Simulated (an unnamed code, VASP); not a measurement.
## MoS2: VASP beside the unnamed code

Aim: how closely do two programs agree when they are given the same cell, functional and k mesh? The cell is taken from a series of runs on this material, whose earlier steps may have relaxed, scaled, displaced or heated it; both programs get it as it stands.

Calculated with the unnamed code; plane waves, with VASP 6.6.1 beside it; PBEsol.

### Step 1. Set-up

The cell holds 3 atoms: 1 Mo and 2 S. Cell: a = 3.112 Å, b = 3.159 Å, c = 29.504 Å, α = 90.0°, β = 90.0°, γ = 119.5°. Vacuum lies along c.

Structure file:

```
Mo S
1.0
     3.11204    0.00000    0.00000
    -1.55602    2.74901    0.00000
     0.00000    0.00000   29.50400
Mo S
1 2
Direct
  0.00000 0.00000 0.33894
  0.33103 0.66207 0.39278
  0.66897 0.33793 0.28509
```

### Step 2. VASP: zone-centre phonons, PBEsol, pair 1

Second derivatives magnify differences that forces hide, and they need a tight electronic threshold.

Lines of VASP's logs that name or quote its potential files are left out.

Contents of INCAR:

```
SYSTEM = MoS2
PREC = Accurate
ENCUT = 500
EDIFF = 1E-08
NELM = 120
ISMEAR = 1
SIGMA = 0.2
LREAL = .FALSE.
ALGO = Normal
GGA = PS
NBANDS = 19
LASPH = .TRUE.
LORBIT = 11
LWAVE = .FALSE.
LCHARG = .FALSE.
ISIF = 2
LDIPOL = .TRUE.
IDIPOL = 3
DIPOL = 0.5 0.5 0.339
LVHAR = .TRUE.
IBRION = 8
GGA_COMPAT = .FALSE.
NELMDL = -8
KPAR = 2
```

Contents of POSCAR:

```
MoS2
1.0
    3.1120395930      0.0000000000      0.0000000000
   -1.5560197965      2.7490074521      0.0000000000
    0.0000000000      0.0000000000     29.5040000000
Mo S
1 2
Direct
    0.0000000000      0.0000000000      0.3389370933
    0.3310328839      0.6620657678      0.3927805986
    0.6689671161      0.3379342322      0.2850935880
```

Contents of KPOINTS:

```
Automatic mesh
0
Gamma
15 15 1
0 0 0
```

Potentials, in the order of the species: Mo_sv and S (PBE family, release 64).

Launch:

```bash
mpirun -np 2 vasp_std
```

Numbers of over 12 decimals in the logs are rounded to 6 here.

Output:

```text
[banner, memory and clock lines left out]
running    2 mpi-ranks, on    1 nodes
 distrk:  each k-point on    1 cores,    2 groups
 distr:  one band on    1 cores,    1 groups

 POSCAR found type information on POSCAR MoS
 POSCAR found :  2 types and       3 ions
|                                                                             |
|               ----> ADVICE to this user running VASP <----                  |
|                                                                             |
|     You enforced a specific xc type in the INCAR file but a different       |
|     [... a line on the potential file left out ...]
|     I HOPE YOU KNOW WHAT YOU ARE DOING!                                     |
|                                                                             |

 LDA part: xc-table for (Slater+PW92), standard interpolation
 POSCAR, INCAR and KPOINTS ok, starting setup
 FFT: planning ... GRIDC
 FFT: planning ... GRID_SOFT
 FFT: planning ... GRID
 WAVECAR not read
 entering main loop
       N       E                     dE             d eps       ncg     rms          rms(c)
DAV:   1     0.147188186774E+03    0.14719E+03   -0.12761E+04  3440   0.100E+03
DAV:   2    -0.112664214549E+02   -0.15845E+03   -0.15548E+03  3453   0.215E+02
DAV:   3    -0.239372384965E+02   -0.12671E+02   -0.12567E+02  3296   0.562E+01
DAV:   4    -0.241193427942E+02   -0.18210E+00   -0.18060E+00  3319   0.726E+00
DAV:   5    -0.241229545680E+02   -0.36118E-02   -0.36104E-02  3268   0.100E+00
DAV:   6    -0.241230932774E+02   -0.13871E-03   -0.13871E-03  3349   0.180E-01
DAV:   7    -0.241230993906E+02   -0.61132E-05   -0.61134E-05  3331   0.336E-02
DAV:   8    -0.241230997057E+02   -0.31511E-06   -0.31499E-06  3390   0.717E-03    0.246E+01
DAV:   9    -0.231520510570E+02    0.97105E+00   -0.14772E+01  2519   0.216E+01    0.944E+00
DAV:  10    -0.230599592679E+02    0.92092E-01   -0.11557E+01  2571   0.174E+01    0.704E+00
DAV:  11    -0.225611473377E+02    0.49881E+00   -0.25936E+00  2554   0.870E+00    0.173E+00
DAV:  12    -0.225683457960E+02   -0.71985E-02   -0.10097E-01  2988   0.185E+00    0.103E+00
DAV:  13    -0.225593623074E+02    0.89835E-02   -0.54390E-02  2721   0.130E+00    0.175E-01
DAV:  14    -0.225591173416E+02    0.24497E-03   -0.18017E-03  2879   0.262E-01    0.763E-02
[...]
DAV:  23    -0.225593866956E+02   -0.14261E-04   -0.53573E-07  2721   0.212E-03    0.731E-04
DAV:  24    -0.225593891612E+02   -0.24655E-05   -0.31707E-08  2787   0.661E-04    0.448E-04
DAV:  25    -0.225593931736E+02   -0.40124E-05   -0.11550E-07  2542   0.763E-04    0.330E-04
DAV:  26    -0.225593940167E+02   -0.84307E-06   -0.96754E-09  2628   0.323E-04    0.131E-04
DAV:  27    -0.225593942178E+02   -0.20117E-06   -0.34096E-10  2084   0.111E-04    0.105E-04
DAV:  28    -0.225593943437E+02   -0.12586E-06   -0.30433E-10  1999   0.121E-04    0.545E-05
DAV:  29    -0.225593943612E+02   -0.17521E-07    0.57187E-10  1828   0.462E-05    0.214E-05
DAV:  30    -0.225593943662E+02   -0.50336E-08    0.63377E-10  1548   0.265E-05
   1 F= -.22559394E+02 E0= -.22558446E+02  d E =-.284388E-02
 Linear response reoptimize wavefunctions to high precision
DAV:   1    -0.225593943675E+02   -0.12224E-08    0.64919E-10  1866   0.139E-05
DAV:   2    -0.225593943675E+02   -0.90949E-11    0.66062E-10  1573   0.471E-06
 Linear response DOF=           6
 Linear response progress:
  Degree of freedom:   1/  6
       N       E                     dE             d eps       ncg     rms          rms(c)
RMM:   1    -0.768861378392E+00   -0.76886E+00    0.36035E+00  2624   0.205E+01
RMM:   2    -0.566270359099E+00    0.20259E+00   -0.27849E-01  3661   0.366E+00    0.137E-01
RMM:   3    -0.565836066309E+00    0.43429E-03   -0.62341E-03  4807   0.508E-01    0.708E-02
RMM:   4    -0.564832498241E+00    0.10036E-02   -0.65641E-04  5314   0.164E-01    0.262E-02
RMM:   5    -0.564635537500E+00    0.19696E-03   -0.98488E-05  5629   0.523E-02    0.727E-03
RMM:   6    -0.564667732545E+00   -0.32195E-04   -0.17475E-05  5172   0.181E-02    0.425E-03
RMM:   7    -0.564685440455E+00   -0.17708E-04   -0.20023E-06  5065   0.832E-03    0.155E-03
[...]
RMM:   5    -0.568517823179E+00    0.17495E-03   -0.96272E-05  5707   0.510E-02    0.946E-03
RMM:   6    -0.568528516536E+00   -0.10693E-04   -0.17301E-05  5240   0.184E-02    0.385E-03
RMM:   7    -0.568557174415E+00   -0.28658E-04   -0.98269E-06  5073   0.845E-03    0.163E-03
RMM:   8    -0.568563622203E+00   -0.64478E-05    0.40141E-06  5173   0.374E-03    0.996E-04
RMM:   9    -0.568572193862E+00   -0.85717E-05   -0.19250E-06  5033   0.199E-03    0.132E-04
RMM:  10    -0.568571893527E+00    0.30034E-06    0.64420E-07  5783   0.928E-04    0.773E-05
RMM:  11    -0.568573077734E+00   -0.11842E-05   -0.68206E-07  5378   0.490E-04    0.191E-05
RMM:  12    -0.568573394322E+00   -0.31659E-06    0.35235E-07  5770   0.266E-04    0.108E-05
RMM:  13    -0.568573591945E+00   -0.19762E-06   -0.25404E-07  5556   0.154E-04    0.459E-06
RMM:  14    -0.568573715492E+00   -0.12355E-06    0.97787E-08  5570   0.949E-05    0.222E-06
RMM:  15    -0.568573743088E+00   -0.27597E-07   -0.64179E-08  5814   0.559E-05    0.190E-06
RMM:  16    -0.568573824765E+00   -0.81677E-07   -0.11981E-08  5206   0.389E-05    0.724E-07
[...]
RMM:  12    -0.724033145037E+00   -0.29821E-04   -0.24862E-06  4906   0.365E-03    0.714E-04
RMM:  13    -0.724039312782E+00   -0.61677E-05   -0.21772E-06  4763   0.317E-03    0.298E-04
RMM:  14    -0.724035673551E+00    0.36392E-05    0.21971E-07  5182   0.889E-04    0.332E-04
[...]
RMM:  20    -0.724005167561E+00    0.35989E-07    0.25982E-08  4738   0.506E-05    0.682E-06
RMM:  21    -0.724005045499E+00    0.12206E-06    0.49834E-08  4639   0.471E-05    0.315E-06
RMM:  22    -0.724005298489E+00   -0.25299E-06    0.26380E-08  4673   0.279E-05    0.308E-06
RMM:  23    -0.724005487268E+00   -0.18878E-06    0.14169E-08  4800   0.171E-05    0.234E-06
RMM:  24    -0.724005946773E+00   -0.45951E-06    0.16457E-08  4456   0.187E-05    0.148E-06
RMM:  25    -0.724006052201E+00   -0.10543E-06    0.29967E-08  4338   0.130E-05    0.554E-07
RMM:  26    -0.724006077918E+00   -0.25717E-07    0.18711E-08  4425   0.105E-05    0.415E-07
RMM:  27    -0.724006081040E+00   -0.31222E-08    0.20508E-08  3880   0.948E-06    0.200E-07
 first order change of Fermi-energy   0.23577E+00
 force on displaced ion       1 direction 3 :   0.000   0.432 -56.766
 Linear response progress:
  Degree of freedom:   4/  6
       N       E                     dE             d eps       ncg     rms          rms(c)
RMM:   1    -0.103369632421E+00   -0.10337E+00   -0.12328E-01 10622   0.175E+00
RMM:   2    -0.902708659195E-01    0.13099E-01   -0.11846E-02  7227   0.549E-01    0.117E-01
RMM:   3    -0.906787271802E-01   -0.40786E-03   -0.57587E-04  7155   0.124E-01    0.649E-02
RMM:   4    -0.909699714169E-01   -0.29124E-03   -0.10143E-04  7361   0.523E-02    0.128E-02
RMM:   5    -0.909492282998E-01    0.20743E-04   -0.45959E-06  7700   0.121E-02    0.573E-03
RMM:   6    -0.909304725602E-01    0.18756E-04   -0.24505E-07  7337   0.457E-03    0.248E-03
RMM:   7    -0.909322936289E-01   -0.18211E-05   -0.25717E-07  7135   0.189E-03    0.147E-03
RMM:   8    -0.909400484699E-01   -0.77548E-05   -0.10967E-08  7136   0.116E-03    0.398E-04
RMM:   9    -0.909398826132E-01    0.16586E-06    0.24164E-08  8233   0.302E-04    0.159E-04
RMM:  10    -0.909395352529E-01    0.34736E-06    0.23915E-08  7740   0.656E-05    0.840E-05
RMM:  11    -0.909391300684E-01    0.40518E-06   -0.11045E-08  7649   0.627E-05    0.101E-05
RMM:  12    -0.909392294651E-01   -0.99397E-07   -0.20380E-08  8162   0.231E-05    0.539E-06
RMM:  13    -0.909392372259E-01   -0.77608E-08    0.29453E-08  7967   0.120E-05    0.125E-06
 first order change of Fermi-energy  -0.19191E-02
 force on displaced ion       2 direction 1 :  -6.070   0.044  -0.003
 Linear response progress:
  Degree of freedom:   5/  6
       N       E                     dE             d eps       ncg     rms          rms(c)
RMM:   1    -0.104956487582E+00   -0.10496E+00   -0.12764E-01  5994   0.176E+00
RMM:   2    -0.912718165976E-01    0.13685E-01   -0.12392E-02  4067   0.561E-01    0.120E-01
RMM:   3    -0.916806689904E-01   -0.40885E-03   -0.57262E-04  4039   0.128E-01    0.663E-02
RMM:   4    -0.919709181603E-01   -0.29025E-03   -0.92404E-05  4182   0.538E-02    0.153E-02
RMM:   5    -0.919646200807E-01    0.62981E-05   -0.13123E-05  4094   0.182E-02    0.108E-02
RMM:   6    -0.919456905728E-01    0.18930E-04   -0.12680E-06  3965   0.101E-02    0.357E-03
RMM:   7    -0.919399329429E-01    0.57576E-05   -0.48918E-07  4523   0.352E-03    0.174E-03
RMM:   8    -0.919435920490E-01   -0.36591E-05    0.29756E-09  4247   0.910E-04    0.958E-04
RMM:   9    -0.919488504091E-01   -0.52584E-05   -0.33669E-08  4140   0.862E-04    0.143E-04
RMM:  10    -0.919484003127E-01    0.45010E-06    0.10126E-07  4477   0.202E-04    0.618E-05
RMM:  11    -0.919478997607E-01    0.50055E-06   -0.12314E-08  4294   0.793E-05    0.187E-05
RMM:  12    -0.919479954741E-01   -0.95713E-07   -0.26507E-08  4688   0.296E-05    0.582E-06
RMM:  13    -0.919480225801E-01   -0.27106E-07   -0.12175E-08  4493   0.148E-05    0.188E-06
RMM:  14    -0.919480177109E-01    0.48693E-08    0.13041E-08  3957   0.103E-05    0.901E-07
 first order change of Fermi-energy   0.35318E-01
 force on displaced ion       2 direction 2 :   0.000  -5.667   0.163
 Linear response progress:
  Degree of freedom:   6/  6
       N       E                     dE             d eps       ncg     rms          rms(c)
RMM:   1    -0.217641369995E+00   -0.21764E+00   -0.31486E-01  6323   0.236E+00
RMM:   2    -0.154871212753E+00    0.62770E-01   -0.25702E-02  4143   0.843E-01    0.432E-01
RMM:   3    -0.151033709729E+00    0.38375E-02   -0.24192E-02  4297   0.518E-01    0.332E-01
RMM:   4    -0.148268523070E+00    0.27652E-02   -0.25750E-03  3716   0.217E-01    0.158E-01
RMM:   5    -0.148494550482E+00   -0.22603E-03   -0.32250E-04  3967   0.884E-02    0.645E-02
RMM:   6    -0.148752123802E+00   -0.25757E-03   -0.10599E-04  3865   0.579E-02    0.344E-02
RMM:   7    -0.148743159553E+00    0.89642E-05   -0.27184E-05  3885   0.326E-02    0.125E-02
RMM:   8    -0.148851114131E+00   -0.10795E-03   -0.44596E-06  4362   0.102E-02    0.296E-03
RMM:   9    -0.148873181340E+00   -0.22067E-04    0.56155E-08  4114   0.260E-03    0.219E-03
RMM:  10    -0.148950507231E+00   -0.77326E-04   -0.29755E-06  4017   0.473E-03    0.973E-04
RMM:  11    -0.148970380985E+00   -0.19874E-04   -0.13343E-06  4070   0.184E-03    0.784E-04
RMM:  12    -0.148989631750E+00   -0.19251E-04   -0.16262E-06  4275   0.213E-03    0.345E-04
RMM:  13    -0.148987868021E+00    0.17637E-05    0.23259E-08  4174   0.485E-04    0.213E-04
RMM:  14    -0.148989181514E+00   -0.13135E-05   -0.29798E-07  4554   0.110E-03    0.123E-04
[...]
RMM:  20    -0.148982502084E+00    0.12672E-06    0.54486E-08  4217   0.303E-05    0.358E-06
RMM:  21    -0.148982527478E+00   -0.25394E-07    0.10368E-07  4167   0.169E-05    0.123E-06
RMM:  22    -0.148982594516E+00   -0.67038E-07    0.10643E-07  3925   0.138E-05    0.128E-06
RMM:  23    -0.148982678703E+00   -0.84188E-07    0.94015E-08  3850   0.108E-05    0.107E-06
RMM:  24    -0.148982771183E+00   -0.92480E-07    0.98460E-08  3883   0.102E-05    0.593E-07
RMM:  25    -0.148982795058E+00   -0.23875E-07    0.70467E-08  3778   0.936E-06    0.207E-07
RMM:  26    -0.148982800861E+00   -0.58024E-08    0.10236E-07  3260   0.848E-06    0.120E-07
RMM:  27    -0.148982802701E+00   -0.18398E-08    0.84653E-08  3120   0.841E-06    0.744E-08
 first order change of Fermi-energy  -0.36952E+00
 force on displaced ion       2 direction 3 :  -0.000   0.190  -6.123
 Linear response finished
```

Parts of OUTCAR (step 2):

```text
ion  position               nearest neighbor table
   1  0.000  0.000  0.339-   3 2.41   3 2.41   2 2.41   2 2.41   3 2.42   2 2.42
   2  0.331  0.662  0.393-   1 2.41   1 2.41   1 2.42
   3  0.669  0.338  0.285-   1 2.41   1 2.41   1 2.42

  LATTYP: Found a base centered orthorhombic cell.
 ALAT       =     3.1120395930
 B/A-ratio  =     1.7666918238
 C/A-ratio  =     9.4805991757

 Subroutine GETGRP returns: Found  4 space group operations
 (whereof  2 operations were pure point group operations)

The static configuration has the point symmetry C_1h.
 The point group associated with its full space group is C_2h.

 Found     64 irreducible k-points:

   k-points           NKPTS =     64   k-points in BZ     NKDIM =     64   number of bands    NBANDS=     19

   dimension x,y,z NGX =    24 NGY =   24 NGZ =  216
   dimension x,y,z NGXF=    48 NGYF=   48 NGZF=  432

   ENCUT  =  500.0 eV  36.75 Ry    6.06 a.u.   5.67  5.76 53.79*2*pi/ulx,y,z

   NELECT =      26.0000    total number of electrons

 k-points in reciprocal lattice and weights: Automatic mesh
   0.00000000  0.00000000  0.00000000       0.004
   0.06666667  0.00000000  0.00000000       0.018
   0.13333333  0.00000000  0.00000000       0.018
   0.20000000  0.00000000  0.00000000       0.018
   0.26666667  0.00000000  0.00000000       0.018
   0.33333333  0.00000000  0.00000000       0.018
   0.40000000  0.00000000  0.00000000       0.018
   0.46666667  0.00000000  0.00000000       0.018
   0.00000000  0.06666667  0.00000000       0.009
[...]
0.00000000  0.46666667  0.00000000       0.009
   0.06666667  0.46666667  0.00000000       0.009

 dipolmoment           0.000000      0.000000      0.000000 electrons x Angstroem

 average (electrostatic) potential at core
       1 -84.6258       2 -94.5337       3 -94.5337

  Total        0.1541317     -0.9728113     -0.0106397      0.0000000      0.0010977      0.0000000
  in kB        0.9783647     -6.1750040     -0.0675365      0.0000000      0.0069675      0.0000000
  external PRESSURE =      -1.7547252 kB  Pullay stress =       0.0000000 kB

  energy-cutoff  :      500.00
  volume of cell :      252.41
      direct lattice vectors                 reciprocal lattice vectors
     3.112039593  0.000000000  0.000000000     0.321332673  0.181883829  0.000000000
    -1.556019796  2.749007452  0.000000000     0.000000000  0.363767657  0.000000000
     0.000000000  0.000000000 29.504000000     0.000000000  0.000000000  0.033893709

 POSITION                                       TOTAL-FORCE (eV/Angst)
 -----------------------------------------------------------------------------------
      0.00000      0.00000     10.00000         0.000000     -0.000000      0.000000
      0.00000      1.82002     11.58860         0.000000      0.000343      0.003615
      1.55602      0.92898      8.41140        -0.000000     -0.000343     -0.003615
 -----------------------------------------------------------------------------------
    total drift:                               -0.000000     -0.000000      0.000046

 Eigenvectors and eigenvalues of the dynamical matrix
 ----------------------------------------------------

   1 f  =   13.278414 THz    83.430733 2PiTHz  442.920200 cm-1    54.915081 meV
             X         Y         Z           dx          dy          dz
      0.000000  0.000000 10.000000    -0.000000   -0.010570    0.928528
      0.000000  1.820024 11.588599    -0.000000    0.008793   -0.262268
      1.556020  0.928984  8.411401     0.000000    0.008793   -0.262268

   2 f  =   10.755906 THz    67.581348 2PiTHz  358.778393 cm-1    44.482831 meV
             X         Y         Z           dx          dy          dz
      0.000000  0.000000 10.000000    -0.000000   -0.000000   -0.000000
      0.000000  1.820024 11.588599    -0.000000    0.016714   -0.706909
      1.556020  0.928984  8.411401     0.000000   -0.016714    0.706909

   3 f  =    7.898334 THz    49.626693 2PiTHz  263.460047 cm-1    32.664868 meV
             X         Y         Z           dx          dy          dz
      0.000000  0.000000 10.000000     0.000000    0.000000    0.000000
      0.000000  1.820024 11.588599     0.707107    0.000000    0.000000
      1.556020  0.928984  8.411401    -0.707107   -0.000000   -0.000000

   4 f  =    7.830104 THz    49.197991 2PiTHz  261.184140 cm-1    32.382692 meV
             X         Y         Z           dx          dy          dz
      0.000000  0.000000 10.000000    -0.000000   -0.000000   -0.000000
      0.000000  1.820024 11.588599     0.000000   -0.706909   -0.016714
      1.556020  0.928984  8.411401    -0.000000    0.706909    0.016714

   5 f  =    7.099138 THz    44.605198 2PiTHz  236.801747 cm-1    29.359662 meV
             X         Y         Z           dx          dy          dz
      0.000000  0.000000 10.000000    -0.633881   -0.000000   -0.000000
      0.000000  1.820024 11.588599     0.546898    0.000000    0.000000
      1.556020  0.928984  8.411401     0.546898   -0.000000   -0.000000

   6 f  =    6.470050 THz    40.652520 2PiTHz  215.817623 cm-1    26.757963 meV
             X         Y         Z           dx          dy          dz
      0.000000  0.000000 10.000000    -0.000000    0.633912    0.019505
      0.000000  1.820024 11.588599     0.000000   -0.546696    0.003423
      1.556020  0.928984  8.411401     0.000000   -0.546696    0.003423

   7 f/i=    0.008399 THz     0.052773 2PiTHz    0.280162 cm-1     0.034736 meV
             X         Y         Z           dx          dy          dz
      0.000000  0.000000 10.000000     0.773431    0.000000    0.000000
      0.000000  1.820024 11.588599     0.448221    0.000000    0.000000
      1.556020  0.928984  8.411401     0.448221    0.000000    0.000000

   8 f/i=    0.009060 THz     0.056926 2PiTHz    0.302212 cm-1     0.037469 meV
             X         Y         Z           dx          dy          dz
      0.000000  0.000000 10.000000     0.000000   -0.773293   -0.000462
      0.000000  1.820024 11.588599     0.000000   -0.448340   -0.000268
      1.556020  0.928984  8.411401     0.000000   -0.448340   -0.000268

   9 f/i=    7.348694 THz    46.173206 2PiTHz  245.126046 cm-1    30.391743 meV
             X         Y         Z           dx          dy          dz
      0.000000  0.000000 10.000000    -0.000000    0.007842   -0.370748
      0.000000  1.820024 11.588599    -0.000000   -0.006179   -0.656661
      1.556020  0.928984  8.411401    -0.000000   -0.006179   -0.656661

 ELASTIC MODULI CONTR FROM IONIC RELAXATION (kBar)
 Direction    XX          YY          ZZ          XY          YZ          ZX
 --------------------------------------------------------------------------------
 XX        -207.2665   -133.6007   -294.1462     -0.0000    103.9681      0.0000
 YY        -133.6007   -211.2789   -297.7373     -0.0000    -97.3753      0.0000
 ZZ        -294.1462   -297.7373   -510.8681     -0.0000      5.5201      0.0000
 XY          -0.0000     -0.0000     -0.0000    -45.2035      0.0000    101.2886
 YZ         103.9681    -97.3753      5.5201      0.0000   -268.0688     -0.0000
 ZX           0.0000      0.0000      0.0000    101.2886     -0.0000   -226.9599
 --------------------------------------------------------------------------------

 vacuum level on the upper side and lower side of the slab         2.707         2.707
```

This run has no spin polarisation, so a moment on Mo, if there is one, isn't seen. Energies printed during the response cycles are not total energies of the cell. The PAW data sets were made with PBE, which is usual practice but a small mismatch for other functionals.

### A fault in the set-up: the dipole correction in a response run

The input of VASP's phonon run in step 2 combines linear response (IBRION = 8) with the dipole correction (LDIPOL). VASP doesn't warn of that, but in this version the combination can spoil the modes that move atoms along the normal. The modes show it: a free slab can be moved in any direction at no cost, so three of them must be zero, yet only two lie within 10 cm⁻¹ of zero.

The rerun leaves the dipole correction out. Changes to INCAR:

```diff
-LDIPOL = .TRUE.
-IDIPOL = 3
-DIPOL = 0.5 0.5 0.339
-LVHAR = .TRUE.
-KPAR = 2
+KPAR = 8
```

KPAR shares the k points among the ranks. The runs side by side:

| run | LDIPOL |
| --- | --- |
| first run | on |
| rerun | off |
| finite displacements | on |

The modes in cm⁻¹, with imaginary ones negative and each column sorted, so that a row need not be the same vibration throughout:

| no. | first run | rerun | finite displacements |
| --- | --- | --- | --- |
| 1 | -245.1 | -0.3 | -0.4 |
| 2 | -0.3 | -0.3 | -0.4 |
| 3 | -0.3 | -0.2 | -0.1 |
| 4 | 215.8 | 215.7 | 214.8 |
| 5 | 236.8 | 236.8 | 236.5 |
| 6 | 261.2 | 261.2 | 260.4 |
| 7 | 263.5 | 263.5 | 261.5 |
| 8 | 358.8 | 358.5 | 358.2 |
| 9 | 442.9 | 403.8 | 402.9 |

Finite displacements (IBRION = 6) are an independent check, and do work with the dipole correction. Row by row, the rerun and that check differ by at most 2.0 cm⁻¹. The first run was on 2 MPI ranks of AMD EPYC 9R45 (Zen 5), shared host. The new runs used another build of VASP 6.6.1, on 8 MPI ranks of AMD EPYC (Zen 4) in a virtual machine, shared host.

Row by row, the first run and the rerun differ most at no. 1 (-245.1 against -0.3 cm⁻¹) and no. 9 (442.9 against 403.8 cm⁻¹). The new values replace the first ones. The other numbers above are still those of the first settings.

(Continued in part 2 of 2.)

[Lines on the potential files, build, host, timing and source positions are cut from VASP's logs without a mark.]

[Logs are printed without paths, hosts, clocks, repeated set-up lines and the standing remarks that a program may print on its own settings, such as how far it seeks lower states.]

[Hosts, paths, dates, database ids (printed as entryN), source tags and the programs' standing remarks are cut or masked in the printed files.]

[VASP runs that did not converge can be left out without a line of their own.]
